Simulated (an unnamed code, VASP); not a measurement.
# PtSe2 in two plane-wave programs, part 2 of 2

One calculation is typed for both programs; each brings its own data sets. How far apart do they land? The cell is taken from a series of runs on this material, whose earlier steps may have relaxed, scaled, displaced or heated it; both programs get it as it stands.

VASP 6.6.1 and the unnamed code.

So far: Set-up; the unnamed code: zone-centre phonons, PBE.

**3. VASP: zone-centre phonons, PBE**

Level of this step: PBE; plane waves and PAW (Pt, Se) (VASP).

The same cell, functional, mesh and smearing now go to VASP, with its own data sets.

Lines of VASP's logs that name or quote its potential files are left out.

INCAR

```
SYSTEM = PtSe2
PREC = Accurate
ENCUT = 500
EDIFF = 1E-08
NELM = 120
ISMEAR = 1
SIGMA = 0.2
LREAL = .FALSE.
ALGO = Normal
GGA = PE
NBANDS = 17
LASPH = .TRUE.
LORBIT = 11
LWAVE = .FALSE.
LCHARG = .FALSE.
ISIF = 2
LDIPOL = .TRUE.
IDIPOL = 3
DIPOL = 0.5 0.5 0.328
LVHAR = .TRUE.
IBRION = 8
GGA_COMPAT = .FALSE.
NELMDL = -8
KPAR = 2
```

POSCAR

```
PtSe2
1.0
    3.7810783671      0.0000000000      0.0000000000
   -1.8905391835      3.1485672303      0.0000000000
    0.0000000000      0.0000000000     30.4600000000
Pt Se
1 2
Direct
    0.3262644751      0.6525289502      0.3282994091
    0.6702010958      0.3404021917      0.3751948214
    0.6702010958      0.3404021917      0.2814039968
```

KPOINTS

```
Automatic mesh
0
Gamma
15 15 1
0 0 0
```

The projector-augmented-wave data sets are Pt and Se (PBE family, release 64).

The run is started by

```sh
mpirun -np 2 vasp_std
```

Numbers of over 12 decimals in the logs are rounded to 6 here.

What it wrote:

```text
[banner, memory and clock lines left out]
running    2 mpi-ranks, on    1 nodes
 distrk:  each k-point on    1 cores,    2 groups
 distr:  one band on    1 cores,    1 groups

 POSCAR found type information on POSCAR PtSe
 POSCAR found :  2 types and       3 ions
 LDA part: xc-table for (Slater+PW92), standard interpolation
 POSCAR, INCAR and KPOINTS ok, starting setup
 FFT: planning ... GRIDC
 FFT: planning ... GRID_SOFT
 FFT: planning ... GRID
 WAVECAR not read
 entering main loop
       N       E                     dE             d eps       ncg     rms          rms(c)
DAV:   1     0.170446464089E+03    0.17045E+03   -0.65872E+03  2176   0.871E+02
DAV:   2     0.633873005809E+01   -0.16411E+03   -0.15668E+03  3685   0.155E+02
DAV:   3    -0.131133065150E+02   -0.19452E+02   -0.19270E+02  2721   0.672E+01
DAV:   4    -0.134492083705E+02   -0.33590E+00   -0.33313E+00  2881   0.104E+01
DAV:   5    -0.134548352649E+02   -0.56269E-02   -0.56249E-02  2972   0.129E+00
DAV:   6    -0.134549962101E+02   -0.16095E-03   -0.16094E-03  3082   0.202E-01
DAV:   7    -0.134550018244E+02   -0.56143E-05   -0.56141E-05  3208   0.311E-02
DAV:   8    -0.134550019941E+02   -0.16968E-06   -0.16973E-06  3154   0.432E-03    0.120E+01
DAV:   9    -0.131515247041E+02    0.30348E+00   -0.47923E+00  2961   0.157E+01    0.819E+00
DAV:  10    -0.130279798262E+02    0.12354E+00   -0.19136E+00  2700   0.126E+01    0.350E+00
DAV:  11    -0.129143367710E+02    0.11364E+00   -0.35799E-01  2708   0.485E+00    0.384E-01
DAV:  12    -0.129138520997E+02    0.48467E-03   -0.23908E-02  2825   0.105E+00    0.203E-01
DAV:  13    -0.129137738434E+02    0.78256E-04   -0.97345E-04  2905   0.211E-01    0.101E-01
DAV:  14    -0.129137355912E+02    0.38252E-04   -0.93219E-05  2875   0.607E-02    0.346E-02
[...]
DAV:  23    -0.129138465089E+02   -0.15535E-05   -0.27723E-08  2260   0.563E-04    0.241E-04
DAV:  24    -0.129138471298E+02   -0.62085E-06   -0.13878E-08  2190   0.312E-04    0.184E-04
DAV:  25    -0.129138474122E+02   -0.28246E-06   -0.28040E-09  2290   0.156E-04    0.555E-05
DAV:  26    -0.129138476191E+02   -0.20685E-06   -0.98211E-10  2257   0.124E-04    0.414E-05
DAV:  27    -0.129138477317E+02   -0.11260E-06   -0.52538E-11  2234   0.926E-05    0.153E-05
DAV:  28    -0.129138477657E+02   -0.34093E-07    0.74385E-10  2254   0.413E-05    0.192E-05
DAV:  29    -0.129138477804E+02   -0.14635E-07    0.80876E-10  1813   0.224E-05    0.927E-06
DAV:  30    -0.129138477840E+02   -0.36403E-08    0.86099E-10  2037   0.203E-05
   1 F= -.12913848E+02 E0= -.12913216E+02  d E =-.189666E-02
 Linear response reoptimize wavefunctions to high precision
DAV:   1    -0.129138477853E+02   -0.12665E-08    0.88253E-10  2004   0.699E-06
DAV:   2    -0.129138477852E+02    0.58208E-10    0.88794E-10  2127   0.167E-06
 Linear response DOF=           6
 Linear response progress:
  Degree of freedom:   1/  6
       N       E                     dE             d eps       ncg     rms          rms(c)
RMM:   1    -0.258624516955E+00   -0.25862E+00   -0.27883E-01  7011   0.326E+00
RMM:   2    -0.252925374555E+00    0.56991E-02   -0.72338E-03  5983   0.488E-01    0.184E-01
RMM:   3    -0.253018625955E+00   -0.93251E-04   -0.30010E-04  5840   0.105E-01    0.113E-01
[... 9 lines left out ...]
RMM:  13    -0.253598185306E+00   -0.84913E-07    0.20312E-10  7047   0.294E-05    0.327E-06
RMM:  14    -0.253598143484E+00    0.41822E-07    0.19648E-09  6799   0.203E-05    0.741E-07
RMM:  15    -0.253598145675E+00   -0.21912E-08    0.26552E-09  6396   0.181E-05    0.522E-07
 first order change of Fermi-energy   0.39982E-02
 force on displaced ion       1 direction 1 :  -3.289  -0.073   0.000
 Linear response progress:
  Degree of freedom:   2/  6
       N       E                     dE             d eps       ncg     rms          rms(c)
RMM:   1    -0.257404222229E+00   -0.25740E+00   -0.27537E-01  3967   0.325E+00
RMM:   2    -0.252841826906E+00    0.45624E-02   -0.69257E-03  3384   0.480E-01    0.181E-01
RMM:   3    -0.252860318815E+00   -0.18492E-04   -0.36222E-04  3309   0.112E-01    0.110E-01
RMM:   4    -0.253446222394E+00   -0.58590E-03   -0.53767E-04  3671   0.127E-01    0.234E-02
RMM:   5    -0.253421934791E+00    0.24288E-04   -0.29688E-05  3596   0.336E-02    0.118E-02
RMM:   6    -0.253401532274E+00    0.20403E-04   -0.11840E-05  3722   0.188E-02    0.434E-03
RMM:   7    -0.253401197060E+00    0.33521E-06   -0.81822E-07  3780   0.559E-03    0.988E-04
RMM:   8    -0.253387419366E+00    0.13778E-04   -0.16979E-07  3797   0.218E-03    0.514E-04
[...]
RMM:   7    -0.275299265881E+00   -0.13215E-03   -0.14543E-05  3866   0.177E-02    0.512E-03
RMM:   8    -0.275309653783E+00   -0.10388E-04   -0.10237E-06  3846   0.403E-03    0.325E-03
RMM:   9    -0.275362336034E+00   -0.52682E-04   -0.74853E-06  3806   0.843E-03    0.140E-03
[... 5 lines left out ...]
RMM:  15    -0.275406872445E+00    0.17104E-05   -0.15929E-07  4206   0.526E-04    0.683E-05
RMM:  16    -0.275405961383E+00    0.91106E-06    0.24019E-09  4075   0.215E-04    0.519E-05
RMM:  17    -0.275404470204E+00    0.14912E-05   -0.57469E-08  4161   0.195E-04    0.213E-05
RMM:  18    -0.275403748398E+00    0.72181E-06   -0.32184E-08  4033   0.820E-05    0.715E-06
RMM:  19    -0.275403433865E+00    0.31453E-06    0.46373E-08  4030   0.578E-05    0.510E-06
RMM:  20    -0.275403407976E+00    0.25889E-07    0.28816E-08  3999   0.341E-05    0.108E-06
RMM:  21    -0.275403410861E+00   -0.28852E-08    0.31283E-08  3592   0.242E-05    0.104E-06
 first order change of Fermi-energy   0.29516E+00
 force on displaced ion       1 direction 3 :   0.000   0.003  -2.938
 Linear response progress:
  Degree of freedom:   4/  6
       N       E                     dE             d eps       ncg     rms          rms(c)
RMM:   1    -0.756619241709E-01   -0.75662E-01    0.56222E-02  9363   0.149E+00
RMM:   2    -0.746936861870E-01    0.96824E-03   -0.24475E-03  5943   0.248E-01    0.101E-01
RMM:   3    -0.746370697470E-01    0.56616E-04   -0.12156E-04  6240   0.580E-02    0.577E-02
RMM:   4    -0.746573033505E-01   -0.20234E-04   -0.39535E-05  6624   0.376E-02    0.883E-03
RMM:   5    -0.746703035408E-01   -0.13000E-04   -0.18001E-06  6837   0.823E-03    0.206E-03
RMM:   6    -0.746703304388E-01   -0.26898E-07    0.32500E-07  6975   0.252E-03    0.122E-03
RMM:   7    -0.746702395488E-01    0.90890E-07   -0.49632E-07  6847   0.105E-03    0.456E-04
RMM:   8    -0.746699338700E-01    0.30568E-06   -0.21501E-07  6891   0.514E-04    0.164E-04
RMM:   9    -0.746699621284E-01   -0.28258E-07   -0.10085E-07  6978   0.219E-04    0.587E-05
RMM:  10    -0.746700724175E-01   -0.11029E-06   -0.81248E-08  6902   0.890E-05    0.251E-05
RMM:  11    -0.746701524803E-01   -0.80063E-07   -0.25438E-08  6858   0.595E-05    0.562E-06
RMM:  12    -0.746701616082E-01   -0.91279E-08   -0.11380E-08  7194   0.271E-05    0.287E-06
 first order change of Fermi-energy  -0.18930E-02
 force on displaced ion       2 direction 1 :  -2.335  -0.024   0.005
 Linear response progress:
  Degree of freedom:   5/  6
       N       E                     dE             d eps       ncg     rms          rms(c)
RMM:   1    -0.748495750913E-01   -0.74850E-01    0.48838E-02  5186   0.148E+00
RMM:   2    -0.737770049249E-01    0.10726E-02   -0.23482E-03  3371   0.244E-01    0.912E-02
RMM:   3    -0.737102053805E-01    0.66800E-04   -0.10947E-04  3814   0.557E-02    0.533E-02
RMM:   4    -0.737434835155E-01   -0.33278E-04   -0.12185E-04  3890   0.423E-02    0.368E-02
RMM:   5    -0.736884273629E-01    0.55056E-04   -0.35079E-05  3874   0.267E-02    0.578E-03
RMM:   6    -0.736987391244E-01   -0.10312E-04   -0.95036E-08  3857   0.666E-03    0.187E-03
RMM:   7    -0.736997389168E-01   -0.99979E-06   -0.64206E-07  3931   0.245E-03    0.792E-04
RMM:   8    -0.736994995399E-01    0.23938E-06    0.55529E-08  3856   0.886E-04    0.370E-04
RMM:   9    -0.736987437917E-01    0.75575E-06   -0.24607E-08  3894   0.462E-04    0.914E-05
RMM:  10    -0.736986794869E-01    0.64305E-07   -0.21252E-08  3963   0.141E-04    0.447E-05
RMM:  11    -0.736986877720E-01   -0.82851E-08   -0.66687E-08  3912   0.105E-04    0.234E-05
 first order change of Fermi-energy  -0.80167E-01
 force on displaced ion       2 direction 2 :  -0.000  -2.371   0.279
 Linear response progress:
  Degree of freedom:   6/  6
       N       E                     dE             d eps       ncg     rms          rms(c)
RMM:   1    -0.115328579236E+00   -0.11533E+00    0.84631E-02  5888   0.157E+00
RMM:   2    -0.111643978398E+00    0.36846E-02   -0.44815E-03  3780   0.413E-01    0.321E-01
RMM:   3    -0.115617715016E+00   -0.39737E-02   -0.23554E-02  4071   0.520E-01    0.447E-01
RMM:   4    -0.106350006375E+00    0.92677E-02   -0.55360E-03  3907   0.282E-01    0.105E-01
RMM:   5    -0.106275211390E+00    0.74795E-04   -0.34124E-04  3841   0.831E-02    0.279E-02
RMM:   6    -0.106365570849E+00   -0.90359E-04   -0.23220E-05  3879   0.243E-02    0.126E-02
RMM:   7    -0.106444342254E+00   -0.78771E-04   -0.52478E-06  3800   0.139E-02    0.688E-03
RMM:   8    -0.106510921401E+00   -0.66579E-04   -0.19675E-06  3918   0.580E-03    0.218E-03
RMM:   9    -0.106546476337E+00   -0.35555E-04   -0.77026E-07  3854   0.292E-03    0.122E-03
RMM:  10    -0.106598323381E+00   -0.51847E-04   -0.18767E-06  3858   0.364E-03    0.587E-04
RMM:  11    -0.106617709023E+00   -0.19386E-04   -0.60844E-07  3843   0.154E-03    0.261E-04
RMM:  12    -0.106625799286E+00   -0.80903E-05    0.56830E-08  3999   0.865E-04    0.181E-04
RMM:  13    -0.106628688613E+00   -0.28893E-05   -0.43308E-07  4102   0.829E-04    0.902E-05
RMM:  14    -0.106629290991E+00   -0.60238E-06   -0.67472E-07  4149   0.393E-04    0.622E-05
[...]
RMM:  18    -0.106626239582E+00    0.55210E-06   -0.11819E-07  4103   0.763E-05    0.450E-06
RMM:  19    -0.106626113594E+00    0.12599E-06   -0.18855E-08  4011   0.446E-05    0.302E-06
RMM:  20    -0.106626098475E+00    0.15119E-07   -0.10464E-08  3697   0.341E-05    0.114E-06
RMM:  21    -0.106626132399E+00   -0.33924E-07   -0.38004E-08  3630   0.303E-05    0.780E-07
RMM:  22    -0.106626165337E+00   -0.32938E-07   -0.33026E-08  3539   0.273E-05    0.586E-07
RMM:  23    -0.106626235390E+00   -0.70053E-07   -0.36622E-08  3620   0.273E-05    0.422E-07
RMM:  24    -0.106626266321E+00   -0.30931E-07   -0.37788E-08  3307   0.265E-05    0.237E-07
RMM:  25    -0.106626274401E+00   -0.80800E-08   -0.38518E-08  3167   0.263E-05    0.604E-08
 first order change of Fermi-energy  -0.89721E+00
 force on displaced ion       2 direction 3 :   0.000   0.226  -6.914
 Linear response finished
```

Hardware: 2 MPI ranks of AMD EPYC 7R43 (Zen 3), shared host.

Parts of OUTCAR (step 3):

```text
ion  position               nearest neighbor table
   1  0.326  0.653  0.328-   3 2.57   2 2.57   3 2.57   2 2.57   3 2.59   2 2.59
   2  0.670  0.340  0.375-   1 2.57   1 2.57   1 2.59
   3  0.670  0.340  0.281-   1 2.57   1 2.57   1 2.59

  LATTYP: Found a base centered orthorhombic cell.
 ALAT       =     3.7810783671
 B/A-ratio  =     1.6654334688
 C/A-ratio  =     8.0559028517

 Subroutine GETGRP returns: Found  4 space group operations
 (whereof  2 operations were pure point group operations)

The static configuration has the point symmetry C_1h.
 The point group associated with its full space group is C_2v.

 Found     64 irreducible k-points:

   k-points           NKPTS =     64   k-points in BZ     NKDIM =     64   number of bands    NBANDS=     17

   dimension x,y,z NGX =    28 NGY =   28 NGZ =  224
   dimension x,y,z NGXF=    56 NGYF=   56 NGZF=  448

   ENCUT  =  500.0 eV  36.75 Ry    6.06 a.u.   6.89  6.70 55.54*2*pi/ulx,y,z

   NELECT =      22.0000    total number of electrons

 k-points in reciprocal lattice and weights: Automatic mesh
   0.00000000  0.00000000  0.00000000       0.004
   0.06666667  0.00000000  0.00000000       0.018
   0.13333333 -0.00000000  0.00000000       0.018
   0.20000000  0.00000000  0.00000000       0.018
   0.26666667 -0.00000000  0.00000000       0.018
   0.33333333  0.00000000  0.00000000       0.018
   0.40000000  0.00000000  0.00000000       0.018
   0.46666667  0.00000000  0.00000000       0.018
   0.00000000  0.06666667  0.00000000       0.009
[...]
0.00000000  0.46666667  0.00000000       0.009
   0.06666667  0.46666667  0.00000000       0.009

 dipolmoment           0.000000      0.000000     -0.000000 electrons x Angstroem

 average (electrostatic) potential at core
       1 -77.3098       2 -62.1626       3 -62.1626

  Total       -1.0503779     -0.3887704     -0.0119884     -0.0000000      0.0000000      0.0000000
  in kB       -4.6408507     -1.7176920     -0.0529680     -0.0000000      0.0000000      0.0000000
  external PRESSURE =      -2.1371702 kB  Pullay stress =       0.0000000 kB

  energy-cutoff  :      500.00
  volume of cell :      362.63
      direct lattice vectors                 reciprocal lattice vectors
     3.781078367  0.000000000  0.000000000     0.264474815  0.158802390  0.000000000
    -1.890539184  3.148567230  0.000000000     0.000000000  0.317604779  0.000000000
     0.000000000  0.000000000 30.460000000     0.000000000  0.000000000  0.032829941

 POSITION                                       TOTAL-FORCE (eV/Angst)
 -----------------------------------------------------------------------------------
      0.00000      2.05453     10.00000         0.000000      0.001693      0.000000
      1.89054      1.07178     11.42843        -0.000000     -0.000847      0.000295
      1.89054      1.07178      8.57157        -0.000000     -0.000847     -0.000295
 -----------------------------------------------------------------------------------
    total drift:                                0.000000      0.000044     -0.000009

 Eigenvectors and eigenvalues of the dynamical matrix
 ----------------------------------------------------

   1 f  =    5.716766 THz    35.919497 2PiTHz  190.690773 cm-1    23.642632 meV
             X         Y         Z           dx          dy          dz
      0.000000  2.054531 10.000000     0.000000    0.017020   -0.000000
      1.890539  1.071779 11.428434    -0.000000   -0.013317   -0.706879
      1.890539  1.071779  8.571566    -0.000000   -0.013317    0.706879

   2 f  =    3.931324 THz    24.701239 2PiTHz  131.134862 cm-1    16.258643 meV
             X         Y         Z           dx          dy          dz
      0.000000  2.054531 10.000000     0.000000   -0.000000    0.501399
      1.890539  1.071779 11.428434     0.000000    0.280012   -0.543960
      1.890539  1.071779  8.571566    -0.000000   -0.280012   -0.543960

   3 f  =    3.213943 THz    20.193801 2PiTHz  107.205609 cm-1    13.291796 meV
             X         Y         Z           dx          dy          dz
      0.000000  2.054531 10.000000     0.000000    0.669107    0.000000
      1.890539  1.071779 11.428434    -0.000000   -0.525191    0.017949
      1.890539  1.071779  8.571566    -0.000000   -0.525191   -0.017949

   4 f  =    3.062622 THz    19.243019 2PiTHz  102.158062 cm-1    12.665980 meV
             X         Y         Z           dx          dy          dz
      0.000000  2.054531 10.000000    -0.000000    0.000000    0.000000
      1.890539  1.071779 11.428434    -0.707107   -0.000000   -0.000000
      1.890539  1.071779  8.571566     0.707107    0.000000   -0.000000

   5 f  =    3.032667 THz    19.054809 2PiTHz  101.158884 cm-1    12.542097 meV
             X         Y         Z           dx          dy          dz
      0.000000  2.054531 10.000000    -0.669394    0.000000    0.000000
      1.890539  1.071779 11.428434     0.525315   -0.000000    0.000000
      1.890539  1.071779  8.571566     0.525315   -0.000000   -0.000000

   6 f  =    2.797205 THz    17.575358 2PiTHz   93.304718 cm-1    11.568305 meV
             X         Y         Z           dx          dy          dz
      0.000000  2.054531 10.000000    -0.000000    0.000000   -0.142683
      1.890539  1.071779 11.428434    -0.000000    0.646851    0.267216
      1.890539  1.071779  8.571566     0.000000   -0.646851    0.267216

   7 f/i=    0.002050 THz     0.012882 2PiTHz    0.068390 cm-1     0.008479 meV
             X         Y         Z           dx          dy          dz
      0.000000  2.054531 10.000000    -0.000000    0.742972   -0.000000
      1.890539  1.071779 11.428434    -0.000000    0.473283    0.000028
      1.890539  1.071779  8.571566    -0.000000    0.473283   -0.000028

   8 f/i=    0.002202 THz     0.013838 2PiTHz    0.073465 cm-1     0.009108 meV
             X         Y         Z           dx          dy          dz
      0.000000  2.054531 10.000000     0.742908    0.000000    0.000000
      1.890539  1.071779 11.428434     0.473333    0.000000    0.000000
      1.890539  1.071779  8.571566     0.473333    0.000000   -0.000000

   9 f/i=    0.707051 THz     4.442531 2PiTHz   23.584673 cm-1     2.924125 meV
             X         Y         Z           dx          dy          dz
      0.000000  2.054531 10.000000    -0.000000    0.000000    0.853370
      1.890539  1.071779 11.428434    -0.000000   -0.056368    0.364284
      1.890539  1.071779  8.571566     0.000000    0.056368    0.364284

 ELASTIC MODULI CONTR FROM IONIC RELAXATION (kBar)
 Direction    XX          YY          ZZ          XY          YZ          ZX
 --------------------------------------------------------------------------------
 XX        -175.6603   -100.0224   -169.3441     -0.0000      0.0000     -0.0000
 YY        -100.0224   -137.2703   -154.1544     -0.0000      0.0000     -0.0000
 ZZ        -169.3441   -154.1544   -204.7479     -0.0000      0.0000     -0.0000
 XY          -0.0000     -0.0000     -0.0000    -59.2503     -0.0000     -0.0000
 YZ           0.0000      0.0000      0.0000     -0.0000    -50.1839     -0.0000
 ZX          -0.0000     -0.0000     -0.0000     -0.0000     -0.0000    -50.8363
 --------------------------------------------------------------------------------

 vacuum level on the upper side and lower side of the slab         1.852         1.852
```

Energies printed during the response cycles are not total energies of the cell.

**4. Side by side**

Known differences besides the potentials themselves: the unnamed code cuts the interaction across the vacuum, VASP repeats the sheet with a dipole correction (LDIPOL); the data sets hold 50 valence electrons in the unnamed code (on its PAW soft_1 files) and 22 in VASP; the cutoff is 420 eV in the unnamed code and 500 eV in VASP. Total energies have different zeros and are not compared.

Both answers:

| quantity | unnamed code | VASP | difference |
| --- | --- | --- | --- |
| frequency 1 of the sorted lists (cm⁻¹) | 0.0 | -23.6 | +23.6 |

That frequency is where the two lists differ most. Here are all the zone-centre modes by rising frequency (cm⁻¹; imaginary ones negative). Three are rigid translations and should lie at zero:

| program | modes |
| --- | --- |
| unnamed code | 0.0, 0.0, 0.0, 90.1, 98.8, 101.5, 106.4, 126.1, 189.6 |
| VASP | -23.6, -0.1, -0.1, 93.3, 101.2, 102.2, 107.2, 131.1, 190.7 |

Not compared: the zone-centre modes one by one (VASP has an acoustic mode far from zero). Where the cell holds vacuum, a pressure given here is an average over it and none of the material.

**5. Results**

```
difference in frequency 1 of the sorted lists (zone-centre phonons, PBE) : 24 cm⁻¹
```

**Reading.** The difference in frequency 1 of the sorted lists is 24 cm⁻¹ (zone-centre phonons, PBE). The data sets hold unlike numbers of valence electrons (50 in the unnamed code and 22 in VASP), so part of the differences may come from the potentials. What causes the difference of the zone-centre phonons, PBE pair stays open here. How closely two codes agree says nothing of how well the functional describes the real material.

**Correction: the dipole correction in a response run**

The input of VASP's phonon run in step 3 combines linear response (IBRION = 8) with the dipole correction (LDIPOL). VASP doesn't warn of that, but in this version the combination can spoil the modes that move atoms along the normal. The modes show it: a free slab can be moved in any direction at no cost, so three of them must be zero, yet only two lie within 10 cm⁻¹ of zero.

The rerun leaves the dipole correction out. Changes to INCAR:

```diff
-LDIPOL = .TRUE.
-IDIPOL = 3
-DIPOL = 0.5 0.5 0.328
-LVHAR = .TRUE.
-KPAR = 2
+KPAR = 16
```

KPAR shares the k points among the ranks. The runs side by side:

| run | LDIPOL |
| --- | --- |
| first run | on |
| rerun | off |
| finite displacements | on |

The modes in cm⁻¹, with imaginary ones negative and each column sorted, so that a row need not be the same vibration throughout:

| no. | first run | rerun | finite displacements | unnamed code, unchanged |
| --- | --- | --- | --- | --- |
| 1 | -23.6 | -0.1 | -0.2 | 0.0 |
| 2 | -0.1 | -0.1 | 0.0 | 0.0 |
| 3 | -0.1 | -0.1 | 0.0 | 0.0 |
| 4 | 93.3 | 90.7 | 90.6 | 90.1 |
| 5 | 101.2 | 101.2 | 100.7 | 98.8 |
| 6 | 102.2 | 102.2 | 102.0 | 101.5 |
| 7 | 107.2 | 107.2 | 107.2 | 106.4 |
| 8 | 131.1 | 126.4 | 126.4 | 126.1 |
| 9 | 190.7 | 190.3 | 190.3 | 189.6 |

Finite displacements (IBRION = 6) are an independent check, and do work with the dipole correction. Row by row, the rerun and that check differ by at most 0.5 cm⁻¹. The first run was on 2 MPI ranks of AMD EPYC 7R43 (Zen 3), shared host. The new runs used another build of VASP 6.6.1, on 16 MPI ranks of AMD EPYC (Zen 4) in a virtual machine, shared host.

Row by row, the first run and the rerun differ most at no. 1 (-23.6 against -0.1 cm⁻¹). Row by row, the rerun and the unnamed code differ by at most 2.4 cm⁻¹. The new values replace the first ones. The other numbers above are still those of the first settings.

[Lines on the potential files, build, host, timing and source positions are cut from VASP's logs without a mark.]

[Logs are printed without paths, hosts, clocks, repeated set-up lines and the standing remarks that a program may print on its own settings, such as how far it seeks lower states.]

[Hosts, paths, dates, database ids (printed as entryN), source tags and the programs' standing remarks are cut or masked in the printed files.]

[VASP runs that did not converge can be left out without a line of their own.]
